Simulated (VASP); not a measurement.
# NaF (Fm-3m) in VASP: settings compared

NaF is run at these levels: r2SCAN, PBE; tasks: relaxation of cell and atoms.

Everything below comes from runs of VASP 6.6.1. Logs are shortened: lines on timing, memory, paths and dates and some standing lists are left out, and cuts for length are marked.

### 1 The cell of the first run

Symmetry: Fm-3m, No. 225, cubic system. The conventional cell has a = 4.701 Å, b = 4.701 Å, c = 4.701 Å, α = 90.00°, β = 90.00°, γ = 90.00°. Na (site symmetry m-3m) has 6 F at 2.35 Å within 3.1 Å. Within 3.1 Å of F (site symmetry m-3m) lie 6 Na at 2.35 Å.

### 2 Relaxation of cell and atoms, r2SCAN

POSCAR

```
NaF
1.0
    0.0000000000      2.3502977262      2.3502977262
    2.3502977262      0.0000000000      2.3502977262
    2.3502977262      2.3502977262      0.0000000000
Na F
1 1
Direct
    0.0000000000      0.0000000000      0.0000000000
    0.5000000000      0.5000000000      0.5000000000
```

INCAR.step1

```
SYSTEM = NaF
ALGO = Normal
EDIFF = 1E-5
EDIFFG = -0.005
ENCUT = 660
GGA = PE
GGA_COMPAT = .FALSE.
IBRION = 2
ISIF = 3
ISMEAR = -1
LASPH = .TRUE.
LCHARG = .FALSE.
LREAL = .FALSE.
LWAVE = .TRUE.
NELM = 120
NELMIN = 4
NSW = 100
PREC = Accurate
SIGMA = 0.02
```

INCAR.step2

```
SYSTEM = NaF
ALGO = Normal
EDIFF = 1E-7
EDIFFG = -0.005
ENCUT = 660
GGA_COMPAT = .FALSE.
IBRION = 2
ISIF = 3
ISMEAR = -1
ISTART = 1
LASPH = .TRUE.
LCHARG = .FALSE.
LMIXTAU = .TRUE.
LREAL = .FALSE.
LWAVE = .FALSE.
METAGGA = R2SCAN
NELM = 120
NELMIN = 4
NSW = 80
PREC = Accurate
SIGMA = 0.02
```

KPOINTS

```
k-points
0
G
  8 8 8
  0 0 0
```

Potentials or basis: VASP PAW PBE potentials, release 64 (Na_sv, F).

Command:

```
cat potpaw_PBE.64/Na_sv/POTCAR potpaw_PBE.64/F/POTCAR > POTCAR
cp INCAR.step1 INCAR
mpirun -np 1 vasp_std > vasp.out
cp INCAR.step2 INCAR
mpirun -np 1 vasp_std > vasp.out
```

OUTCAR:

```text
SYSTEM = NaF
   EDIFF = 1E-7
   EDIFFG = -0.005
   ENCUT = 660
   IBRION = 2
   ISIF = 3
   ISMEAR = -1
   ISTART = 1
   LASPH = .TRUE.
   LREAL = .FALSE.
   METAGGA = R2SCAN
   NELM = 120
   NELMIN = 4
   NSW = 80
   PREC = Accurate

 ion  position               nearest neighbor table
   1  0.000  0.000  0.000-
   2  0.500  0.500  0.500-

  LATTYP: Found a face centered cubic cell.
 ALAT       =     4.7005954524

  Lattice vectors:

 A1 = (   0.0000000000,   2.3502977262,   2.3502977262)
 A2 = (   2.3502977262,   0.0000000000,   2.3502977262)
 A3 = (   2.3502977262,   2.3502977262,   0.0000000000)

Analysis of symmetry for initial positions (statically):
=====================================================================
 Subroutine PRICEL returns:
 Original cell was already a primitive cell.

 Routine SETGRP: Setting up the symmetry group for a
 face centered cubic supercell.

 Subroutine GETGRP returns: Found 48 space group operations
 (whereof 48 operations were pure point group operations)
 out of a pool of 48 trial point group operations.

The static configuration has the point symmetry O_h .

Analysis of symmetry for dynamics (positions and initial velocities):
=====================================================================
 Subroutine PRICEL returns:
 Original cell was already a primitive cell.

 Routine SETGRP: Setting up the symmetry group for a
 face centered cubic supercell.

 Subroutine GETGRP returns: Found 48 space group operations
 (whereof 48 operations were pure point group operations)
 out of a pool of 48 trial point group operations.

The dynamic configuration has the point symmetry O_h .

 Subroutine INISYM returns: Found 48 space group operations
 (whereof 48 operations are pure point group operations),
 and found     1 'primitive' translations

----------------------------------------------------------------------------------------

                                     Primitive cell

  volume of cell :      25.9656

  direct lattice vectors                    reciprocal lattice vectors
     0.000000000  2.350297726  2.350297726    -0.212739005  0.212739005  0.212739005
     2.350297726  0.000000000  2.350297726     0.212739005 -0.212739005  0.212739005
     2.350297726  2.350297726  0.000000000     0.212739005  0.212739005 -0.212739005

  length of vectors
     3.323822920  3.323822920  3.323822920     0.368474766  0.368474766  0.368474766

  position of ions in fractional coordinates (direct lattice)
     0.000000000  0.000000000  0.000000000
     0.500000000  0.500000000  0.500000000

  ion indices of the primitive-cell ions
   primitive index   ion index
                 1           1
                 2           2

----------------------------------------------------------------------------------------

 KPOINTS: k-points

Automatic generation of k-mesh.
 Grid dimensions read from file:
 generate k-points for:    8    8    8

 Generating k-lattice:

  Cartesian coordinates                     Fractional coordinates (reciprocal lattice)
    -0.026592376  0.026592376  0.026592376     0.125000000  0.000000000  0.000000000
     0.026592376 -0.026592376  0.026592376     0.000000000  0.125000000  0.000000000
     0.026592376  0.026592376 -0.026592376     0.000000000  0.000000000  0.125000000

  Length of vectors
     0.046059346  0.046059346  0.046059346

  Shift w.r.t. Gamma in fractional coordinates (k-lattice)
     0.000000000  0.000000000  0.000000000

 Subroutine IBZKPT returns following result:
 ===========================================

 Found     29 irreducible k-points:

 Following reciprocal coordinates:
            Coordinates               Weight
  0.000000  0.000000  0.000000      1.000000
  0.125000  0.000000  0.000000      8.000000
  0.250000  0.000000  0.000000      8.000000
  0.375000  0.000000  0.000000      8.000000
  0.500000  0.000000  0.000000      4.000000
  0.125000  0.125000  0.000000      6.000000
[... 16 lines left out ...]
  0.500000  0.250000  0.125000     48.000000
 -0.375000  0.250000  0.125000     24.000000
 [... further k-points ...]
   k-points           NKPTS =     29   k-points in BZ     NKDIM =     29   number of bands    NBANDS=     12
   number of dos      NEDOS =    301   number of ions     NIONS =      2
   total plane-waves  NPLWV =  21952
   dimension x,y,z NGX =    28 NGY =   28 NGZ =   28
   dimension x,y,z NGXF=    56 NGYF=   56 NGZF=   56
   ions per type =               1   1
   NGX,Y,Z   is equivalent  to a cutoff of  14.00, 14.00, 14.00 a.u.
   NGXF,Y,Z  is equivalent  to a cutoff of  28.01, 28.01, 28.01 a.u.
 SYSTEM =  NaF
   PREC   = accura    normal or accurate (medium, high low for compatibility)
   ISTART =      1    job   : 0-new  1-cont  2-samecut
   ICHARG =      0    charge: 1-file 2-atom 10-const
   ISPIN  =      1    spin polarized calculation?
   LNONCOLLINEAR =      F non collinear calculations
   LSORBIT =      F    spin-orbit coupling
   LASPH  =      T    aspherical Exc in radial PAW
   ENCUT  =  660.0 eV  48.51 Ry    6.96 a.u.   6.96  6.96  6.96*2*pi/ulx,y,z
   NELM   =    120;   NELMIN=  4; NELMDL=  0     # of ELM steps
   EDIFF  = 0.1E-06   stopping-criterion for ELM
   LREAL  =      F    real-space projection
   EDIFFG = -.5E-02   stopping-criterion for IOM
   NSW    =     80    number of steps for IOM
   IBRION =      2    ionic relax: 0-MD 1-quasi-New 2-CG
   NFREE  =      1    steps in history (QN), initial steepest desc. (CG)
   ISIF   =      3    stress and relaxation
   ISYM   =      2    0-nonsym 1-usesym 2-fastsym
   POTIM  = 0.5000    time-step for ionic-motion
   TEBEG  =    0.0;   TEEND  =   0.0 temperature during run
   PSTRESS=    0.0 pullay stress
   NELECT =      16.0000    total number of electrons
   NUPDOWN=      -1.0000    fix difference up-down
   EMIN   =  10.00;   EMAX   =-10.00  energy-range for DOS
   EFERMI =   0.00;   METHOD = LEGACY
   ISMEAR =    -1;   SIGMA  =   0.02  broadening in eV -4-tet -1-fermi 0-gaus
   EFERMI_NEDOS =   21; number of points for ismear=-14 and -15
   IALGO  =     38    algorithm
   IMIX   =      4    mixing-type and parameters
     AMIX     =   0.40;   BMIX     =  1.00
     AMIX_MAG =   1.60;   BMIX_MAG =  1.00
  volume/ion in A,a.u.               =      12.98        87.61
  Fermi-wavevector in a.u.,A,eV,Ry     =   1.393099  2.632575 26.405160  1.940725
  Thomas-Fermi vector in A             =   2.516778
   LORBIT       =      0    0 simple, 1 ext, 2 COOP (PROOUT), +10 PAW based schemes
   METAGGA = R2SCAN    functional components
   LHFCALC =     F    Hartree Fock is set to
   AEXX    =    0.0000 exact exchange contribution
   IVDW    =     0    specifies the selected vdW correction
   LEPSILON=     F    determine dielectric tensor
   LRPA    =     F    only Hartree local field effects (RPA)
 conjugate gradient relaxation of ions
 non-spin polarized calculation
  energy-cutoff  :      660.00
  volume of cell :       25.97
 maximum number of plane-waves:      1012
   NGX = 13   NGY = 13   NGZ = 13

--------------------------------------- Ionic step        1  -------------------------------------------

 number of electron      15.9999985 magnetization

 Free energy of the ion-electron system (eV)
  ---------------------------------------------------
  ext. energy  EPLUGINS =         0.00000000
  ---------------------------------------------------
  free energy    TOTEN  =       -12.55190205 eV

  energy without entropy =      -12.55190205  energy(sigma->0) =      -12.55190205

 E-fermi :  -1.9202     XC(G=0):  -9.3290

 val. band max:       -2.5184115406   @ k =   0.0000   0.0000   0.0000
 cond. band min:       4.3752988184   @ k =   0.0000   0.0000   0.0000
 fundamental gap:      6.8937103590
 Fermi energy:        -1.9201660589

 k-point     1 :       0.0000    0.0000    0.0000
  band No.  band energies     occupation
      1     -51.7383      2.00000
      2     -22.7422      2.00000
      3     -22.1127      2.00000
      4     -22.1127      2.00000
      5     -22.1127      2.00000
      6      -2.5184      2.00000
      7      -2.5184      2.00000
      8      -2.5184      2.00000
      9       4.3753      0.00000
     10      17.2390      0.00000
     11      17.2390      0.00000
     12      17.2390      0.00000

 k-point     2 :       0.1250    0.0000    0.0000
  band No.  band energies     occupation
      1     -51.7369      2.00000
      2     -22.8297      2.00000
      3     -22.1145      2.00000
      4     -22.1145      2.00000
      5     -22.0117      2.00000
      6      -2.7847      2.00000
      7      -2.5532      2.00000
      8      -2.5532      2.00000
      9       4.9022      0.00000
     10      15.3713      0.00000
     11      17.4724      0.00000
     12      17.4724      0.00000
[... 388 lines left out ...]
 POSITION                                       TOTAL-FORCE (eV/Angst)
 -----------------------------------------------------------------------------------
      2.28387      2.28387      4.56774         0.000000      0.000000      0.000000
      2.28387      2.28387      2.28387        -0.000000     -0.000000     -0.000000
 -----------------------------------------------------------------------------------
    total drift:                                0.000000      0.000000      0.000000

  FREE ENERGIE OF THE ION-ELECTRON SYSTEM (eV)
  ---------------------------------------------------
  free  energy   TOTEN  =       -12.6071631637 eV

  energy  without entropy=      -12.6071631637  energy(sigma->0) =      -12.60716316

--------------------------------------- Ionic step        3  -------------------------------------------

 number of electron      16.0000015 magnetization

 Free energy of the ion-electron system (eV)
  ---------------------------------------------------
  ext. energy  EPLUGINS =         0.00000000
  ---------------------------------------------------
  free energy    TOTEN  =       -12.60783239 eV

  energy without entropy =      -12.60783239  energy(sigma->0) =      -12.60783239

 E-fermi :  -1.6034     XC(G=0):  -9.8326

 val. band max:       -2.0785049845   @ k =   0.0000   0.0000   0.0000
 cond. band min:       5.3618116340   @ k =   0.0000   0.0000   0.0000
 fundamental gap:      7.4403166185
 Fermi energy:        -1.6034186912

 k-point     1 :       0.0000    0.0000    0.0000
  band No.  band energies     occupation
      1     -51.0158      2.00000
      2     -22.4569      2.00000
      3     -21.3881      2.00000
      4     -21.3881      2.00000
      5     -21.3881      2.00000
      6      -2.0785      2.00000
      7      -2.0785      2.00000
      8      -2.0785      2.00000
      9       5.3618      0.00000
     10      18.4010      0.00000
     11      18.4010      0.00000
     12      18.4010      0.00000

 k-point     2 :       0.1250    0.0000    0.0000
  band No.  band energies     occupation
      1     -51.0136      2.00000
      2     -22.5322      2.00000
      3     -21.3901      2.00000
      4     -21.3901      2.00000
      5     -21.2930      2.00000
      6      -2.3818      2.00000
      7      -2.1207      2.00000
      8      -2.1207      2.00000
      9       5.9264      0.00000
     10      16.4897      0.00000
     11      18.6760      0.00000
     12      18.6760      0.00000
[... 352 lines left out ...]
 POSITION                                       TOTAL-FORCE (eV/Angst)
 -----------------------------------------------------------------------------------
      0.00000      0.00000     -0.00000        -0.000000      0.000000      0.000000
      2.27608      2.27608      2.27608         0.000000     -0.000000     -0.000000
 -----------------------------------------------------------------------------------
    total drift:                                0.000000      0.000000      0.000000

  FREE ENERGIE OF THE ION-ELECTRON SYSTEM (eV)
  ---------------------------------------------------
  free  energy   TOTEN  =       -12.6078323899 eV

  energy  without entropy=      -12.6078323899  energy(sigma->0) =      -12.60783239

 reached required accuracy - stopping structural energy minimisation
```

Run time: 1.7 min. Hardware: 1 thread of AMD EPYC 9R45 (Zen 5), shared host; peak memory 0.13 GiB.

No test shows these settings to be converged.

What came out:

- Free energy: -12.6078 eV
- Relaxed volume: 11.79 Å³/atom
- Relaxed cell: a = 3.219 Å, b = 3.219 Å, c = 3.219 Å, α = 60.00°, β = 60.00°, γ = 60.00°
- Space group after relaxing (to 0.1 Å): Fm-3m (No. 225)
- Energy gained by relaxing: 28.0 meV/atom
- Ionic steps: 3
- Band gap on the k mesh: 7.44 eV

Caveat: the cutoff is under 1.25 times the usual one of these potentials, so pressure, stress and relaxed cells hold a basis-set (Pulay) error; the PAW data sets were made with another functional, which shifts forces and pressure a little.

### 3 Relaxation of cell and atoms, PBE

This run uses another cell than the first one, of 9.16 Å³/atom.

INCAR

```
SYSTEM = NaF
  PREC = Accurate
  ENCUT = 970
  EDIFF = 1E-7
  ISMEAR = -1
  SIGMA = 0.02
  LREAL = .False.
  LASPH = .True.
  NELM = 120
  ALGO = Normal
  ISIF = 3
  LWAVE = .False.
  LCHARG = .False.
  GGA = PE
  IBRION = 2
  NSW = 80
  EDIFFG = -0.005
  GGA_COMPAT = .False.
  NELMIN = 4
```

KPOINTS

```
Automatic mesh
0
Gamma
  10 10 10
  0 0 0
```

POSCAR

```
NaF
1.0
    0.0000000000      2.0923850000      2.0923850000
    2.0923850000      0.0000000000      2.0923850000
    2.0923850000      2.0923850000      0.0000000000
Na F
1 1
Direct
    0.0000000000      0.0000000000      0.0000000000
    0.5000000000      0.5000000000      0.5000000000
```

Potentials or basis: VASP PAW PBE potentials, release 64 (Na_sv, F).

Command:

```
cat potpaw_PBE.64/Na_sv/POTCAR potpaw_PBE.64/F/POTCAR > POTCAR
mpirun -np 1 vasp_std > vasp.out
```

Run time: 53 s. Hardware: 1 thread of Intel Xeon Platinum 8559C (Emerald Rapids), shared host; peak memory 0.17 GiB.

It converged, with:

```
Free energy                           : -8.5478 eV
Relaxed volume                        : 12.96 Å³/atom
Relaxed cell                          : a = 3.322 Å, b = 3.322 Å, c = 3.322 Å, α = 60.00°, β = 60.00°, γ = 60.00°
Space group after relaxing (to 0.1 Å) : Fm-3m (No. 225)
Energy gained by relaxing             : 295.3 meV/atom
Ionic steps                           : 5
Pressure after relaxing               : -0.1 GPa
Band gap on the k mesh                : 6.09 eV
```

Step by step:
```tsv
step	energy change (eV)	largest force (eV/Å)	pressure (GPa)	volume (Å³)
1	0.0000	0.0000	34.44	18.32
2	-0.5687	0.0000	4.03	24.06
3	-0.5878	0.0000	1.35	25.21
4	-0.5744	0.0000	-2.87	27.63
5	-0.5906	0.0000	-0.05	25.92
```

Final structure:
```
CELL_PARAMETERS angstrom
0.00000 2.34897 2.34897
2.34897 0.00000 2.34897
2.34897 2.34897 0.00000
ATOMIC_POSITIONS crystal
Na 0.00000 0.00000 0.00000
F 0.50000 0.50000 0.50000
```

Levels at points of the mesh, in eV from the valence-band top:
```tsv
k point	band 4	band 5	band 6	band 7	band 8	band 9	band 10	band 11	band 12
(0.00, 0.00, 0.00)	-19.08	-19.08	0.00	0.00	0.00	6.09	18.75	18.75	18.75
(0.50, 0.00, 0.00)	-19.09	-18.28	-1.50	-0.23	-0.23	10.54	12.14	19.68	19.68
(0.50, 0.50, 0.00)	-19.13	-18.88	-1.21	-0.38	-0.38	12.83	13.21	13.23	19.25
```

Caveat: the volume moved by over 15 % at a fixed basis, so the end points are rough. A k mesh can miss the band edges.

### 4 Relaxation of cell and atoms, r2SCAN

POSCAR

```
NaF
1.0
    0.0000000000      2.3502977262      2.3502977262
    2.3502977262      0.0000000000      2.3502977262
    2.3502977262      2.3502977262      0.0000000000
Na F
1 1
Direct
    0.0000000000      0.0000000000      0.0000000000
    0.5000000000      0.5000000000      0.5000000000
```

INCAR.step1: that of step 2 with these lines changed.

```diff
@@ -4,3 +4,3 @@
 EDIFFG = -0.005
-ENCUT = 660
+ENCUT = 970
 GGA = PE
```

INCAR.step2: that of step 2 with these lines changed.

```diff
@@ -4,3 +4,3 @@
 EDIFFG = -0.005
-ENCUT = 660
+ENCUT = 970
 GGA_COMPAT = .FALSE.
```

KPOINTS

```
k-points
0
G
  8 8 8
  0 0 0
```

Command:

```
cat potpaw_PBE.64/Na_sv/POTCAR potpaw_PBE.64/F/POTCAR > POTCAR
cp INCAR.step1 INCAR
mpirun -np 1 vasp_std > vasp.out
cp INCAR.step2 INCAR
mpirun -np 1 vasp_std > vasp.out
```

Wall time 5.6 min (1 thread of Intel Xeon Platinum 8259CL at 2.50GHz (Skylake/Cascade Lake), shared host); peak memory 0.22 GiB.

It converged, with:

| Quantity | Value |
| --- | --- |
| Free energy | -12.5813 eV |
| Relaxed volume | 12.00 Å³/atom |
| Relaxed cell | a = 3.238 Å, b = 3.238 Å, c = 3.238 Å, α = 60.00°, β = 60.00°, γ = 60.00° |
| Space group after relaxing (to 0.1 Å) | Fm-3m (No. 225) |
| Energy gained by relaxing | 12.3 meV/atom |
| Ionic steps | 4 |
| Pressure after relaxing | 0.0 GPa |
| Band gap on the k mesh | 7.34 eV |

The path:
```
step  energy change (eV)  largest force (eV/Å)  pressure (GPa)  volume (Å³)
   1              0.0000                0.0000           -3.72        25.97
   2             -0.0197                0.0000           -1.83        24.85
   3             -0.0246                0.0000           -0.14        24.06
   4             -0.0247                0.0000            0.00        24.00
```

Final structure:
```
Na F
1.0
     0.00000    2.28941    2.28941
     2.28941    0.00000    2.28941
     2.28941    2.28941    0.00000
Na F
1 1
Cartesian
  0.0000 2.2894 2.2894
  2.2894 2.2894 2.2894
```

Levels at points of the mesh, in eV from the valence-band top:
| k point | band 6 | band 7 | band 8 | band 9 | band 10 | band 11 |
| --- | --- | --- | --- | --- | --- | --- |
| (0.00, 0.00, 0.00) | 0.00 | 0.00 | 0.00 | 7.34 | 20.35 | 20.35 |
| (0.50, 0.00, 0.00) | -1.63 | -0.27 | -0.27 | 11.84 | 13.76 | 21.78 |
| (0.50, 0.50, 0.00) | -1.32 | -0.42 | -0.42 | 14.23 | 14.36 | 15.20 |

Caveat: the PAW data sets were made with another functional, which shifts forces and pressure a little.

A closer look at the VASP input:

There is a fault in the input of one of the VASP runs behind these results (NaF, r2SCAN, 8×8×8 mesh, Na_sv). ENCUT = 660 eV leaves little margin over the default cutoff (ENMAX) of the Na_sv potential. An incomplete basis shows most in the stress, where it acts as a false pressure (Pulay stress), and so also in a relaxed cell. The usual choice for stresses is about 1.3 times the largest ENMAX.

The run was repeated with this line in the INCAR, and nothing else changed:

```
ENCUT = 840
```

|  | first run | second run |
| --- | --- | --- |
| relaxed volume per atom (Å³) | 11.79 | 12.04 |
| relaxed length of the first cell vector (Å) | 3.219 | 3.241 |
| gap on the k mesh (eV) | 7.44 | 7.32 |

With the change the relaxed volume per atom grows by 0.25 Å³ (2.1 %) and the gap falls by 0.12 eV. As far as this setting goes, the second run's values are the better ones. The other settings and the input cell are as before, and weren't tested.

Both runs used VASP 6.6.1, the later one in a build with local bug fixes that don't change this comparison. The second took 213 s on one core of an Intel Xeon Platinum 8375C, on a shared host.
